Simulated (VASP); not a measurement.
# Pa in VASP: single point with PBE

Aim: the single point of Pa with PBE.

Everything below comes from runs of VASP 6.6.1. Logs are shortened: lines on timing, memory, paths and dates and some standing lists are left out, and cuts for length are marked.

## Step 1: The cell of the first run

The cell holds a cluster in a box, 1 atom: a = 10.000 Å, b = 10.000 Å, c = 10.000 Å, α = 90.00°, β = 90.00°, γ = 90.00°.

## Step 2: Single point, PBE, collinear spin

Input file INCAR:

```
SYSTEM = Pa
PREC = Accurate
ENCUT = 400
EDIFF = 1E-6
ISMEAR = -1
SIGMA = 0.1
LREAL = .FALSE.
LASPH = .TRUE.
NELM = 200
ALGO = Normal
ISIF = 2
LWAVE = .FALSE.
LCHARG = .FALSE.
ISPIN = 2
MAGMOM = 3.3
LORBIT = 11
LMAXMIX = 6
GGA = PE
NBANDS = 16
GGA_COMPAT = .FALSE.
```

Input file KPOINTS:

```
regular mesh
0
G
  1 1 1
  0 0 0
```

Input file POSCAR:

```
Pa
1.0
   10.0000000000      0.0000000000      0.0000000000
    0.0000000000     10.0000000000      0.0000000000
    0.0000000000      0.0000000000     10.0000000000
Pa
1
Direct
    0.3700000000      0.2100000000      0.4400000000
```

Potentials or basis: VASP PAW PBE potentials, release 64 (Pa).

Command:

```
$ cat potpaw_PBE.64/Pa/POTCAR > POTCAR
$ mpirun -np 1 vasp_gam > vasp.out
```

OUTCAR:

```text
SYSTEM = Pa
   PREC = Accurate
   ENCUT = 400
   EDIFF = 1E-6
   ISMEAR = -1
   LREAL = .FALSE.
   LASPH = .TRUE.
   NELM = 200
   ISIF = 2
   ISPIN = 2
   LORBIT = 11
   GGA = PE

 ion  position               nearest neighbor table
   1  0.370  0.210  0.440-

  LATTYP: Found a simple cubic cell.
 ALAT       =    10.0000000000

  Lattice vectors:

 A1 = (  10.0000000000,   0.0000000000,   0.0000000000)
 A2 = (   0.0000000000,  10.0000000000,   0.0000000000)
 A3 = (   0.0000000000,   0.0000000000,  10.0000000000)

Analysis of symmetry for initial positions (statically):
=====================================================================
 Subroutine PRICEL returns:
 Original cell was already a primitive cell.

 Routine SETGRP: Setting up the symmetry group for a
 simple cubic supercell.

 Subroutine GETGRP returns: Found 48 space group operations
 (whereof  1 operations were pure point group operations)
 out of a pool of 48 trial point group operations.

The static configuration has the point symmetry C_1 .
 The point group associated with its full space group is O_h .

Analysis of symmetry for dynamics (positions and initial velocities):
=====================================================================
 Subroutine PRICEL returns:
 Original cell was already a primitive cell.

 Routine SETGRP: Setting up the symmetry group for a
 simple cubic supercell.

 Subroutine GETGRP returns: Found 48 space group operations
 (whereof  1 operations were pure point group operations)
 out of a pool of 48 trial point group operations.

The dynamic configuration has the point symmetry C_1 .
 The point group associated with its full space group is O_h .

Analysis of structural, dynamic, and magnetic symmetry:
=====================================================================
 Subroutine PRICEL returns:
 Original cell was already a primitive cell.

 Routine SETGRP: Setting up the symmetry group for a
 simple cubic supercell.

 Subroutine GETGRP returns: Found 48 space group operations
 (whereof  1 operations were pure point group operations)
 out of a pool of 48 trial point group operations.

The overall configuration has the point symmetry C_1 .
 The point group associated with its full space group is O_h .

 Subroutine INISYM returns: Found 48 space group operations
 (whereof  1 operations are pure point group operations),
 and found     1 'primitive' translations

----------------------------------------------------------------------------------------

                                     Primitive cell

  volume of cell :    1000.0000

  direct lattice vectors                    reciprocal lattice vectors
    10.000000000  0.000000000  0.000000000     0.100000000  0.000000000  0.000000000
     0.000000000 10.000000000  0.000000000     0.000000000  0.100000000  0.000000000
     0.000000000  0.000000000 10.000000000     0.000000000  0.000000000  0.100000000

  length of vectors
    10.000000000 10.000000000 10.000000000     0.100000000  0.100000000  0.100000000

  position of ions in fractional coordinates (direct lattice)
     0.370000000  0.210000000  0.440000000

  ion indices of the primitive-cell ions
   primitive index   ion index
                 1           1

----------------------------------------------------------------------------------------

 KPOINTS: regular mesh

Automatic generation of k-mesh.
 Grid dimensions read from file:
 generate k-points for:    1    1    1

 Generating k-lattice:

  Cartesian coordinates                     Fractional coordinates (reciprocal lattice)
     0.100000000  0.000000000  0.000000000     1.000000000  0.000000000  0.000000000
     0.000000000  0.100000000  0.000000000     0.000000000  1.000000000  0.000000000
     0.000000000  0.000000000  0.100000000     0.000000000  0.000000000  1.000000000

  Length of vectors
     0.100000000  0.100000000  0.100000000

  Shift w.r.t. Gamma in fractional coordinates (k-lattice)
     0.000000000  0.000000000  0.000000000

 Subroutine IBZKPT returns following result:
 ===========================================

 Found      1 irreducible k-points:

 Following reciprocal coordinates:
            Coordinates               Weight
  0.000000  0.000000  0.000000      1.000000
   k-points           NKPTS =      1   k-points in BZ     NKDIM =      1   number of bands    NBANDS=     16
   number of dos      NEDOS =    301   number of ions     NIONS =      1
   total plane-waves  NPLWV = 343000
   dimension x,y,z NGX =    70 NGY =   70 NGZ =   70
   dimension x,y,z NGXF=   140 NGYF=  140 NGZF=  140
   ions per type =               1
   NGX,Y,Z   is equivalent  to a cutoff of  11.64, 11.64, 11.64 a.u.
   NGXF,Y,Z  is equivalent  to a cutoff of  23.27, 23.27, 23.27 a.u.
 SYSTEM =  Pa
   PREC   = accura    normal or accurate (medium, high low for compatibility)
   ISTART =      0    job   : 0-new  1-cont  2-samecut
   ICHARG =      2    charge: 1-file 2-atom 10-const
   ISPIN  =      2    spin polarized calculation?
   LNONCOLLINEAR =      F non collinear calculations
   LSORBIT =      F    spin-orbit coupling
   LASPH  =      T    aspherical Exc in radial PAW
   ENCUT  =  400.0 eV  29.40 Ry    5.42 a.u.  16.31 16.31 16.31*2*pi/ulx,y,z
   NELM   =    200;   NELMIN=  2; NELMDL= -5     # of ELM steps
   EDIFF  = 0.1E-05   stopping-criterion for ELM
   LREAL  =      F    real-space projection
   EDIFFG = 0.1E-04   stopping-criterion for IOM
   NSW    =      0    number of steps for IOM
   IBRION =     -1    ionic relax: 0-MD 1-quasi-New 2-CG
   NFREE  =      0    steps in history (QN), initial steepest desc. (CG)
   ISIF   =      2    stress and relaxation
   ISYM   =      2    0-nonsym 1-usesym 2-fastsym
   POTIM  = 0.5000    time-step for ionic-motion
   TEBEG  =    0.0;   TEEND  =   0.0 temperature during run
   PSTRESS=    0.0 pullay stress
   NELECT =      13.0000    total number of electrons
   NUPDOWN=      -1.0000    fix difference up-down
   EMIN   =  10.00;   EMAX   =-10.00  energy-range for DOS
   EFERMI =   0.00;   METHOD = LEGACY
   ISMEAR =    -1;   SIGMA  =   0.10  broadening in eV -4-tet -1-fermi 0-gaus
   EFERMI_NEDOS =   21; number of points for ismear=-14 and -15
   IALGO  =     38    algorithm
   IMIX   =      4    mixing-type and parameters
     AMIX     =   0.40;   BMIX     =  1.00
     AMIX_MAG =   1.60;   BMIX_MAG =  1.00
  volume/ion in A,a.u.               =    1000.00      6748.33
  Fermi-wavevector in a.u.,A,eV,Ry     =   0.384937  0.727425  2.016060  0.148176
  Thomas-Fermi vector in A             =   1.322966
   LORBIT       =     11    0 simple, 1 ext, 2 COOP (PROOUT), +10 PAW based schemes
   GGA     = PE    functional components
   LHFCALC =     F    Hartree Fock is set to
   AEXX    =    0.0000 exact exchange contribution
   IVDW    =     0    specifies the selected vdW correction
   LEPSILON=     F    determine dielectric tensor
   LRPA    =     F    only Hartree local field effects (RPA)
 spin polarized calculation
  energy-cutoff  :      400.00
  volume of cell :     1000.00
 maximum number of plane-waves:      9019
 NGX is ok and might be reduce to    70
   NGX = 33   NGY = 33   NGZ = 33

 number of electron      12.9999999 magnetization       2.9990876

 Free energy of the ion-electron system (eV)
  ---------------------------------------------------
  ext. energy  EPLUGINS =         0.00000000
  ---------------------------------------------------
  free energy    TOTEN  =        -2.54034937 eV

  energy without entropy =       -1.95487049  energy(sigma->0) =       -2.24760993

 E-fermi :  -2.3207     XC(G=0):  -1.6001

 val. band max:       -3.3222932459   @ k =   0.0000   0.0000   0.0000
 cond. band min:      -2.2980233862   @ k =   0.0000   0.0000   0.0000
 fundamental gap:      1.0242698597
 Fermi energy:        -2.3206823862

 spin component 1

 k-point     1 :       0.0000    0.0000    0.0000
  band No.  band energies     occupation
      1     -45.5592      1.00000
      2     -22.2052      1.00000
      3     -22.2052      1.00000
      4     -22.2052      1.00000
      5      -3.9176      1.00000
      6      -2.2980      0.44359
[... 8 lines left out ...]
     15      -1.9956      0.03731
     16      -1.9956      0.03731
 Fermi energy:        -2.3206823862

 spin component 2

 k-point     1 :       0.0000    0.0000    0.0000
  band No.  band energies     occupation
      1     -44.2605      1.00000
      2     -21.1075      1.00000
      3     -21.1075      1.00000
      4     -21.1075      1.00000
      5      -3.3223      0.99996
      6      -1.4284      0.00013
[... 8 lines left out ...]
     15      -0.8725      0.00000
     16      -0.8725      0.00000

------------------------ aborting loop because EDIFF is reached ----------------------------------------

  FORCE on cell =-STRESS in cart. coord.  units (eV):
  Direction    XX          YY          ZZ          XY          YZ          ZX
  --------------------------------------------------------------------------------------
  -------------------------------------------------------------------------------------
  Total       -0.1675529     -0.1675529     -0.1675529     -0.0000000     -0.0000000      0.0000000
  in kB       -0.2684495     -0.2684495     -0.2684495     -0.0000000     -0.0000000      0.0000000
  external PRESSURE =      -0.2684495 kB  Pullay stress =       0.0000000 kB

 VOLUME and BASIS-vectors are now :
 -----------------------------------------------------------------------------
  energy-cutoff  :      400.00
  volume of cell :     1000.00
      direct lattice vectors                 reciprocal lattice vectors
    10.000000000  0.000000000  0.000000000     0.100000000  0.000000000  0.000000000
     0.000000000 10.000000000  0.000000000     0.000000000  0.100000000  0.000000000
     0.000000000  0.000000000 10.000000000     0.000000000  0.000000000  0.100000000

 POSITION                                       TOTAL-FORCE (eV/Angst)
 -----------------------------------------------------------------------------------
      3.70000      2.10000      4.40000         0.000000      0.000000      0.000000
 -----------------------------------------------------------------------------------
    total drift:                                0.000003     -0.000001      0.000001

  FREE ENERGIE OF THE ION-ELECTRON SYSTEM (eV)
  ---------------------------------------------------
  free  energy   TOTEN  =        -2.5403493740 eV

  energy  without entropy=       -1.9548704890  energy(sigma->0) =       -2.24760993

 total charge

# of ion       s       p       d       f       tot
--------------------------------------------------
    1        2.300   5.640   0.460   1.914  10.314

 magnetization (x)

# of ion       s       p       d       f       tot
--------------------------------------------------
    1        0.046   0.019   0.460   1.913   2.439
```

Run time: 3.2 min. Hardware: 1 thread of Intel Xeon Platinum 8259CL at 2.50GHz (Skylake/Cascade Lake), shared host; peak memory 0.9 GiB.

Results:

| Property | Result |
| --- | --- |
| Free energy | -2.5403 eV |
| Gap between the frontier levels | zero (filled and empty bands touch) |
| Net moment | 3.00 μB per cell |
| Site moments | Pa +2.44 μB |
| Valence electrons inside the program's atomic spheres | Pa 10.31 |

Levels at points of the mesh, in eV from the Fermi level:
Spin up:
```csv
k point,band 1,band 2,band 3,band 4,band 5,band 6,band 7,band 8,band 9,band 10
"(0.00, 0.00, 0.00)",-43.24,-19.88,-19.88,-19.88,-1.60,0.02,0.02,0.06,0.06,0.06
```
Spin down:
```csv
k point,band 2,band 3,band 4,band 5,band 6,band 7,band 8,band 9
"(0.00, 0.00, 0.00)",-18.79,-18.79,-18.79,-1.00,0.89,0.89,0.89,1.06
```

Caveat: the highest band isn't always empty, so the run may have too few bands; spin-orbit coupling is left out, which moves the levels of the heavy elements.

Refining the calculation:

There is a warning in the output of the VASP run above:

```
Your highest band is occupied at some k-points! Unless you are
performing a calculation for an insulator or semiconductor, without
unoccupied bands, you have included TOO FEW BANDS!! Please increase
the parameter NBANDS in file INCAR to ensure that the highest band
is unoccupied at all k-points. It is always recommended to include
a few unoccupied bands to accelerate the convergence of
molecular-dynamics runs (even for insulators or semiconductors),
since the presence of unoccupied bands improves wavefunction
prediction and helps to suppress 'band-crossings'.
```

With 16 bands the highest one wasn't always empty. A run without an empty band can't tell whether further states should be occupied, and if they should, its results are off.

The run was repeated with this line in the INCAR, all else as before:

```
NBANDS = 23
```

The warning no longer appears.

|  | first run | second run |
| --- | --- | --- |
| energy per atom, σ → 0 (eV) | -2.2476 | -2.2402 |
| pressure (GPa) | -0.03 | -0.03 |
| size of the cell's net moment (μB) | 3.00 | 3.00 |

With the change the energy per atom rises by 0.0074 eV. As far as this setting goes, the second run's values are the better ones. The other settings and the input cell are as before, and weren't tested.

Both runs used VASP 6.6.1, the later one in a build with local bug fixes that don't change this comparison. The second took 180 s on one core of an Intel Xeon 6975P-C, on a shared host.
